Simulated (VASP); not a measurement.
# MgO (Cmcm) in VASP: further runs

MgO is run at these levels: PBE; tasks: relaxation of cell and atoms, single point.

Everything below comes from runs of VASP 6.6.1. Logs are shortened: lines on timing, memory, paths and dates and some standing lists are left out, and cuts for length are marked.

**1. The cell of the first run**

Symmetry: Cmcm, No. 63, orthorhombic system. The conventional cell has a = 3.086 Å, b = 8.131 Å, c = 3.073 Å, α = 90.00°, β = 90.00°, γ = 90.00°. Within 3.0 Å of Mg (site symmetry m2m) lie 7 O at 2.25 to 2.38 Å and 6 Mg at 2.76 to 2.82 Å. Within 2.6 Å of O (site symmetry m2m) lie 2 O at 1.99 Å and 7 Mg at 2.25 to 2.38 Å.

**2. Relaxation of cell and atoms, PBE**

INCAR reads:

```
SYSTEM = MgO
PREC = Accurate
ENCUT = 600
EDIFF = 1E-6
ISMEAR = 0
SIGMA = 0.1
LREAL = .FALSE.
LASPH = .TRUE.
NELM = 60
ALGO = Normal
ISIF = 3
LWAVE = .FALSE.
LCHARG = .FALSE.
GGA = PE
IBRION = 2
NSW = 90
EDIFFG = -0.04
```

KPOINTS reads:

```
regular mesh
0
G
  6 6 6
  0 0 0
```

POSCAR reads:

```
MgO
1.0
    1.5430066409     -4.0653551694      0.0000000000
    1.5430066409      4.0653551694      0.0000000000
    0.0000000000      0.0000000000      3.0728952657
Mg O
2 2
Direct
    0.3544000000      0.6456000000      0.7500000000
    0.6456000000      0.3544000000      0.2500000000
    0.0776000000      0.9224000000      0.7500000000
    0.9224000000      0.0776000000      0.2500000000
```

Potentials or basis: VASP PAW PBE potentials, release 64 (Mg, O).

On the command line:

```console
cat potpaw_PBE.64/Mg/POTCAR potpaw_PBE.64/O/POTCAR > POTCAR
mpirun -np 1 vasp_std > vasp.out
```

OUTCAR:

```text
SYSTEM = MgO
   PREC = Accurate
   ENCUT = 600
   EDIFF = 1E-6
   ISMEAR = 0
   LREAL = .FALSE.
   LASPH = .TRUE.
   NELM = 60
   ISIF = 3
   GGA = PE
   IBRION = 2
   NSW = 90
   EDIFFG = -0.04

 ion  position               nearest neighbor table
   1  0.354  0.646  0.750-   4 2.25   4 2.25   4 2.25   4 2.25   3 2.25   3 2.38   3 2.38   2 2.76
                             2 2.76   2 2.76   2 2.76   2 2.82   2 2.82
   2  0.646  0.354  0.250-   3 2.25   3 2.25   3 2.25   3 2.25   4 2.25   4 2.38   4 2.38   1 2.76
                             1 2.76   1 2.76   1 2.76   1 2.82   1 2.82
   3  0.078  0.922  0.750-   2 2.25   2 2.25   2 2.25   2 2.25   1 2.25   1 2.38   1 2.38
   4  0.922  0.078  0.250-   1 2.25   1 2.25   1 2.25   1 2.25   2 2.25   2 2.38   2 2.38

  LATTYP: Found a base centered orthorhombic cell.
 ALAT       =     3.0860132818
 B/A-ratio  =     2.6346971307
 C/A-ratio  =     0.9957492030

  Lattice vectors:

 A1 = (   1.5430066409,  -4.0653551694,   0.0000000000)
 A2 = (   1.5430066409,   4.0653551694,   0.0000000000)
 A3 = (   0.0000000000,   0.0000000000,   3.0728952657)

Analysis of symmetry for initial positions (statically):
=====================================================================
 Subroutine PRICEL returns:
 Original cell was already a primitive cell.

 Routine SETGRP: Setting up the symmetry group for a
 base centered orthorhombic supercell.

 Subroutine GETGRP returns: Found  8 space group operations
 (whereof  4 operations were pure point group operations)
 out of a pool of  8 trial point group operations.

The static configuration has the point symmetry C_2h.
 The point group associated with its full space group is D_2h.

Analysis of symmetry for dynamics (positions and initial velocities):
=====================================================================
 Subroutine PRICEL returns:
 Original cell was already a primitive cell.

 Routine SETGRP: Setting up the symmetry group for a
 base centered orthorhombic supercell.

 Subroutine GETGRP returns: Found  8 space group operations
 (whereof  4 operations were pure point group operations)
 out of a pool of  8 trial point group operations.

The dynamic configuration has the point symmetry C_2h.
 The point group associated with its full space group is D_2h.

 Subroutine INISYM returns: Found  8 space group operations
 (whereof  4 operations are pure point group operations),
 and found     1 'primitive' translations

----------------------------------------------------------------------------------------

                                     Primitive cell

  volume of cell :      38.5517

  direct lattice vectors                    reciprocal lattice vectors
     1.543006641 -4.065355169  0.000000000     0.324042675 -0.122990484  0.000000000
     1.543006641  4.065355169  0.000000000     0.324042675  0.122990484  0.000000000
     0.000000000  0.000000000  3.072895266     0.000000000  0.000000000  0.325425995

  length of vectors
     4.348330961  4.348330961  3.072895266     0.346598203  0.346598203  0.325425995

  position of ions in fractional coordinates (direct lattice)
     0.354400000  0.645600000  0.750000000
     0.645600000  0.354400000  0.250000000
     0.077600000  0.922400000  0.750000000
     0.922400000  0.077600000  0.250000000

  ion indices of the primitive-cell ions
   primitive index   ion index
                 1           1
                 2           2
                 3           3
                 4           4

----------------------------------------------------------------------------------------

 KPOINTS: regular mesh

Automatic generation of k-mesh.
 Grid dimensions read from file:
 generate k-points for:    6    6    6

 Generating k-lattice:

  Cartesian coordinates                     Fractional coordinates (reciprocal lattice)
     0.054007113 -0.020498414  0.000000000     0.166666667  0.000000000  0.000000000
     0.054007113  0.020498414  0.000000000     0.000000000  0.166666667  0.000000000
     0.000000000  0.000000000  0.054237666     0.000000000  0.000000000  0.166666667

  Length of vectors
     0.057766367  0.057766367  0.054237666

  Shift w.r.t. Gamma in fractional coordinates (k-lattice)
     0.000000000  0.000000000  0.000000000

 Subroutine IBZKPT returns following result:
 ===========================================

 Found     52 irreducible k-points:

 Following reciprocal coordinates:
            Coordinates               Weight
  0.000000  0.000000  0.000000      1.000000
  0.166667 -0.000000  0.000000      4.000000
  0.333333  0.000000  0.000000      4.000000
  0.500000  0.000000  0.000000      2.000000
  0.166667  0.166667  0.000000      2.000000
  0.333333  0.166667  0.000000      4.000000
[... 16 lines left out ...]
  0.333333  0.333333  0.166667      4.000000
  0.500000  0.333333  0.166667      8.000000
 [... further k-points ...]
   k-points           NKPTS =     52   k-points in BZ     NKDIM =     52   number of bands    NBANDS=     12
   number of dos      NEDOS =    301   number of ions     NIONS =      4
   total plane-waves  NPLWV =  36288
   dimension x,y,z NGX =    36 NGY =   36 NGZ =   28
   dimension x,y,z NGXF=    72 NGYF=   72 NGZF=   56
   ions per type =               2   2
   NGX,Y,Z   is equivalent  to a cutoff of  13.76, 13.76, 15.15 a.u.
   NGXF,Y,Z  is equivalent  to a cutoff of  27.53, 27.53, 30.30 a.u.
 SYSTEM =  MgO
   PREC   = accura    normal or accurate (medium, high low for compatibility)
   ISTART =      0    job   : 0-new  1-cont  2-samecut
   ICHARG =      2    charge: 1-file 2-atom 10-const
   ISPIN  =      1    spin polarized calculation?
   LNONCOLLINEAR =      F non collinear calculations
   LSORBIT =      F    spin-orbit coupling
   LASPH  =      T    aspherical Exc in radial PAW
   ENCUT  =  600.0 eV  44.10 Ry    6.64 a.u.   8.68  8.68  6.14*2*pi/ulx,y,z
   NELM   =     60;   NELMIN=  2; NELMDL= -5     # of ELM steps
   EDIFF  = 0.1E-05   stopping-criterion for ELM
   LREAL  =      F    real-space projection
   EDIFFG = -.4E-01   stopping-criterion for IOM
   NSW    =     90    number of steps for IOM
   IBRION =      2    ionic relax: 0-MD 1-quasi-New 2-CG
   NFREE  =      1    steps in history (QN), initial steepest desc. (CG)
   ISIF   =      3    stress and relaxation
   ISYM   =      2    0-nonsym 1-usesym 2-fastsym
   POTIM  = 0.5000    time-step for ionic-motion
   TEBEG  =    0.0;   TEEND  =   0.0 temperature during run
   PSTRESS=    0.0 pullay stress
   NELECT =      16.0000    total number of electrons
   NUPDOWN=      -1.0000    fix difference up-down
   EMIN   =  10.00;   EMAX   =-10.00  energy-range for DOS
   EFERMI =   0.00;   METHOD = LEGACY
   ISMEAR =     0;   SIGMA  =   0.10  broadening in eV -4-tet -1-fermi 0-gaus
   EFERMI_NEDOS =   21; number of points for ismear=-14 and -15
   IALGO  =     38    algorithm
   IMIX   =      4    mixing-type and parameters
     AMIX     =   0.40;   BMIX     =  1.00
     AMIX_MAG =   1.60;   BMIX_MAG =  1.00
  volume/ion in A,a.u.               =       9.64        65.04
  Fermi-wavevector in a.u.,A,eV,Ry     =   1.221144  2.307627 20.288902  1.491192
  Thomas-Fermi vector in A             =   2.356336
   LORBIT       =      0    0 simple, 1 ext, 2 COOP (PROOUT), +10 PAW based schemes
   GGA     = PE    functional components
   LHFCALC =     F    Hartree Fock is set to
   AEXX    =    0.0000 exact exchange contribution
   IVDW    =     0    specifies the selected vdW correction
   LEPSILON=     F    determine dielectric tensor
   LRPA    =     F    only Hartree local field effects (RPA)
 conjugate gradient relaxation of ions
 non-spin polarized calculation
 Gauss-broadening in eV      SIGMA  =   0.10
  energy-cutoff  :      600.00
  volume of cell :       38.55
 maximum number of plane-waves:      1319
   NGX = 17   NGY = 17   NGZ = 13

--------------------------------------- Ionic step        1  -------------------------------------------

 number of electron      16.0000001 magnetization

 Free energy of the ion-electron system (eV)
  ---------------------------------------------------
  ext. energy  EPLUGINS =         0.00000000
  ---------------------------------------------------
  free energy    TOTEN  =       -18.00199349 eV

  energy without entropy =      -18.00187740  energy(sigma->0) =      -18.00193545

------------------------ aborting loop because EDIFF is reached ----------------------------------------

  FORCE on cell =-STRESS in cart. coord.  units (eV):
  Direction    XX          YY          ZZ          XY          YZ          ZX
  --------------------------------------------------------------------------------------
  -------------------------------------------------------------------------------------
  Total       -6.6586598      6.9083645     12.1925081      0.0000000      0.0000000      0.0000000
  in kB     -276.7281688    287.1056790    506.7101352      0.0000000      0.0000000      0.0000000
  external PRESSURE =     172.3625485 kB  Pullay stress =       0.0000000 kB
[... 95 lines left out ...]
  FREE ENERGIE OF THE ION-ELECTRON SYSTEM (eV)
  ---------------------------------------------------
  free  energy   TOTEN  =       -21.9531992187 eV

  energy  without entropy=      -21.9531992186  energy(sigma->0) =      -21.95319922

[... ionic steps 4 to 17 ...]

--------------------------------------- Ionic step       18  -------------------------------------------

 number of electron      15.9999992 magnetization

------------------------ aborting loop because EDIFF is reached ----------------------------------------
[... 71 lines left out ...]
--------------------------------------- Ionic step       20  -------------------------------------------

 number of electron      15.9999994 magnetization

 Free energy of the ion-electron system (eV)
  ---------------------------------------------------
  ext. energy  EPLUGINS =         0.00000000
  ---------------------------------------------------
  free energy    TOTEN  =       -22.91363773 eV

  energy without entropy =      -22.91363773  energy(sigma->0) =      -22.91363773

 E-fermi :   2.5067     XC(G=0): -10.2192

 val. band max:        2.0777546013   @ k =   0.1667  -0.0000   0.0000
 cond. band min:       5.2277327244   @ k =   0.0000   0.0000   0.0000
 fundamental gap:      3.1499781232
 Fermi energy:         2.5067282806

 k-point     1 :       0.0000    0.0000    0.0000
  band No.  band energies     occupation
      1     -14.7530      2.00000
      2     -13.8009      2.00000
      3      -1.5663      2.00000
      4       1.1646      2.00000
      5       1.4941      2.00000
      6       1.9022      2.00000
      7       1.9414      2.00000
      8       1.9936      2.00000
      9       5.2277      0.00000
     10      11.2840      0.00000
     11      12.0183      0.00000
     12      12.7911      0.00000
[... 331 lines left out ...]
 k-point    24 :       0.5000    0.3333    0.1667
  band No.  band energies     occupation
      1     -14.2628      2.00000
      2     -13.7772      2.00000
      3      -0.6323      2.00000
      4      -0.3087      2.00000
      5       0.4839      2.00000
      6       1.1104      2.00000
      7       1.3291      2.00000
      8       1.5670      2.00000
      9       7.6965      0.00000
     10      10.4984      0.00000
     11      13.5646      0.00000
     12      13.9389      0.00000

 [... further k-points ...]
[... 5 lines left out ...]
  --------------------------------------------------------------------------------------
  -------------------------------------------------------------------------------------
  Total       -0.0004355      0.0174789     -0.0453783      0.0000000     -0.0000000      0.0000000
  in kB       -0.0160805      0.6454083     -1.6755953      0.0000000     -0.0000000      0.0000000
  external PRESSURE =      -0.3487558 kB  Pullay stress =       0.0000000 kB
[... 19 lines left out ...]
  FREE ENERGIE OF THE ION-ELECTRON SYSTEM (eV)
  ---------------------------------------------------
  free  energy   TOTEN  =       -22.9136377334 eV

  energy  without entropy=      -22.9136377334  energy(sigma->0) =      -22.91363773

 reached required accuracy - stopping structural energy minimisation
```

Run time: 2.7 min. Hardware: 1 thread of Intel Xeon 6975P-C (Granite Rapids), shared host; peak memory 0.21 GiB.

Results:

| Item | Value |
| --- | --- |
| Free energy | -22.9136 eV |
| Relaxed volume | 10.85 Å³/atom |
| Relaxed cell | a = 5.348 Å, b = 5.348 Å, c = 2.933 Å, α = 90.00°, β = 90.00°, γ = 148.84° |
| Space group after relaxing (to 0.05 Å) | Cmcm (No. 63) |
| Energy gained by relaxing | 1227.9 meV/atom |
| Ionic steps | 20 |
| Pressure after relaxing | 0.0 GPa |
| Largest force after relaxing | 0.016 eV/Å |
| Band gap on the k mesh | 3.15 eV, indirect (least direct gap 3.23 eV) |

Forces in eV/Å, atoms in the order of the input:
```
Mg   0.000  0.016  0.000
Mg   0.000 -0.016  0.000
O    0.000 -0.013  0.000
O    0.000  0.013  0.000
```

Stress tensor (GPa, compression positive):
```
 0.00  0.00  0.00
 0.00  0.06  0.00
 0.00  0.00 -0.17
```

The path:
```tsv
step	energy change (eV)	largest force (eV/Å)	pressure (GPa)	volume (Å³)
1	0.0000	8.6628	17.24	38.55
2	-3.8705	0.2399	-12.78	44.06
3	-3.9512	1.0474	-11.90	43.25
4	-4.4665	0.1565	1.02	39.00
5	-4.4873	0.4364	4.52	38.21
6	-4.6751	0.5786	4.70	38.64
7	-4.7032	0.8488	6.77	38.89
8	-4.8213	0.4895	-0.96	42.09
9	-4.8224	0.4579	-1.58	42.40
10	-4.8667	0.3171	0.79	41.97
11	-4.8712	0.2582	1.98	41.78
12	-4.8978	0.0800	1.02	42.27
13	-4.8998	0.0375	0.70	42.47
14	-4.9062	0.0288	0.05	42.81
15	-4.9068	0.0539	-0.20	42.95
16	-4.9095	0.0545	0.33	43.00
17	-4.9096	0.0543	0.48	43.01
18	-4.9107	0.0483	-0.06	43.27
19	-4.9109	0.0465	-0.22	43.36
20	-4.9116	0.0163	-0.03	43.39
```

Final structure:
```xyz
4
Lattice="1.4361 -5.1513 0.0000 1.4361 5.1513 0.0000 0.0000 0.0000 2.9326" Properties=species:S:1:pos:R:3 pbc="T T T"
Mg    1.4361    1.5178    2.1994
Mg    1.4361   -1.5178    0.7331
O     1.4361    3.6782    2.1994
O     1.4361   -3.6782    0.7331
```

Levels at points of the mesh, in eV from the valence-band top:
```tsv
k point	band 4	band 5	band 6	band 7	band 8	band 9	band 10	band 11	band 12
(0.00, 0.00, 0.00)	-0.91	-0.58	-0.18	-0.14	-0.08	3.15	9.21	9.94	10.71
(0.50, 0.00, 0.00)	-3.76	-1.39	-0.61	-0.54	-0.44	5.80	8.37	9.94	12.34
(0.50, 0.50, 0.00)	-2.10	-0.79	-0.68	-0.32	-0.01	5.34	6.91	10.53	12.63
(0.00, 0.00, 0.50)	-3.74	-1.42	-1.42	-0.33	-0.33	7.63	7.63	9.96	9.96
(0.50, 0.00, 0.50)	-3.42	-2.20	-2.20	-0.72	-0.72	8.05	8.05	10.53	10.53
(0.50, 0.50, 0.50)	-4.13	-0.75	-0.75	-0.33	-0.33	6.66	6.66	10.91	10.91
```

**3. Single point, PBE**

This run uses another cell than the first one, of 11.86 Å³/atom, 1.231 times its volume.

INCAR reads:

```
  PREC = Accurate
  ENCUT = 600
  EDIFF = 1E-6
  ISMEAR = 0
  SIGMA = 0.1
  LREAL = False
  LASPH = True
  NELM = 120
  ALGO = Normal
  ISIF = 2
  LWAVE = False
  LCHARG = False
  GGA = PE
  NBANDS = 24
  GGA_COMPAT = False
```

KPOINTS reads:

```
Automatic mesh
0
Gamma
  6 6 6
```

POSCAR reads:

```
MgO
1.0
    1.4439098247     -5.6363010933      0.0000000000
    1.4439098247      5.6363010933      0.0000000000
    0.0000000000      0.0000000000      2.9154815169
Mg O
2 2
Direct
    0.3444511050      0.6555488950      0.7500000000
    0.6555488950      0.3444511050      0.2500000000
    0.1512867309      0.8487132691      0.7500000000
    0.8487132691      0.1512867309      0.2500000000
```

Potentials or basis: VASP PAW PBE potentials, release 64 (Mg_sv, O).

On the command line:

```console
cat potpaw_PBE.64/Mg_sv/POTCAR potpaw_PBE.64/O/POTCAR > POTCAR
mpirun -np 1 vasp_std > vasp.out
```

It took 72 s on 1 thread of Intel Xeon Platinum 8488C (Sapphire Rapids), shared host; peak memory 0.24 GiB.

The run converged. Its results:

- Free energy: -22.9525 eV
- Pressure: 0.1 GPa
- Largest force: 0.036 eV/Å
- Band gap on the k mesh: 3.01 eV, indirect (least direct gap 3.05 eV)

Forces on the atoms (eV/Å):
```
Mg   0.000 -0.036  0.000
Mg   0.000  0.036  0.000
O    0.000  0.013  0.000
O    0.000 -0.013  0.000
```

Stress tensor (GPa, compression positive):
```
 0.23  0.00  0.00
 0.00  0.05  0.00
 0.00  0.00 -0.11
```

Levels at points of the mesh, in eV from the valence-band top:
```
           k point  band 13  band 14  band 15  band 16  band 17  band 18  band 19  band 20
(0.00, 0.00, 0.00)    -0.55    -0.35    -0.08    -0.04     3.01     8.78     9.40    10.67
(0.50, 0.00, 0.00)    -1.14    -0.70    -0.36    -0.33     5.88     8.12     9.78    11.49
(0.50, 0.50, 0.00)    -0.65    -0.59    -0.13     0.00     4.91     6.34    10.65    11.96
(0.00, 0.00, 0.50)    -1.14    -1.14    -0.27    -0.27     7.38     7.38     9.57     9.57
(0.50, 0.00, 0.50)    -2.07    -2.07    -0.62    -0.62     8.44     8.44    10.34    10.34
(0.50, 0.50, 0.50)    -0.79    -0.79    -0.27    -0.27     6.59     6.59    10.55    10.55
```

Caveat: the cutoff is under 1.25 times the usual one of these potentials, so pressure, stress and relaxed cells hold a basis-set (Pulay) error. A k mesh can miss the band edges.

A closer look at the VASP input:

There is a fault in the input of one of the VASP runs behind these results (MgO, PBE, 6×6×6 mesh, Mg_sv). ENCUT = 600 eV leaves little margin over the default cutoff (ENMAX) of the Mg_sv potential. An incomplete basis shows most in the stress, where it acts as a false pressure (Pulay stress), and so also in a relaxed cell. The usual choice for stresses is about 1.3 times the largest ENMAX.

So the calculation was run again with this line in the INCAR, and nothing else changed:

```
ENCUT = 650
```

|  | first run | second run |
| --- | --- | --- |
| pressure (GPa) | 0.06 | -0.25 |
| gap on the k mesh (eV) | 3.01 | 3.01 |
| largest force on an atom (eV/Å) | 0.036 | 0.035 |

With the change the pressure falls by 0.31 GPa. As far as this setting goes, the second run's values are the better ones. The other settings and the input cell are as before, and weren't tested.

Both runs used VASP 6.6.1, the later one in a build with local bug fixes that don't change this comparison. The second took 59 s on one core of an Intel Xeon 6975P-C, on a shared host.
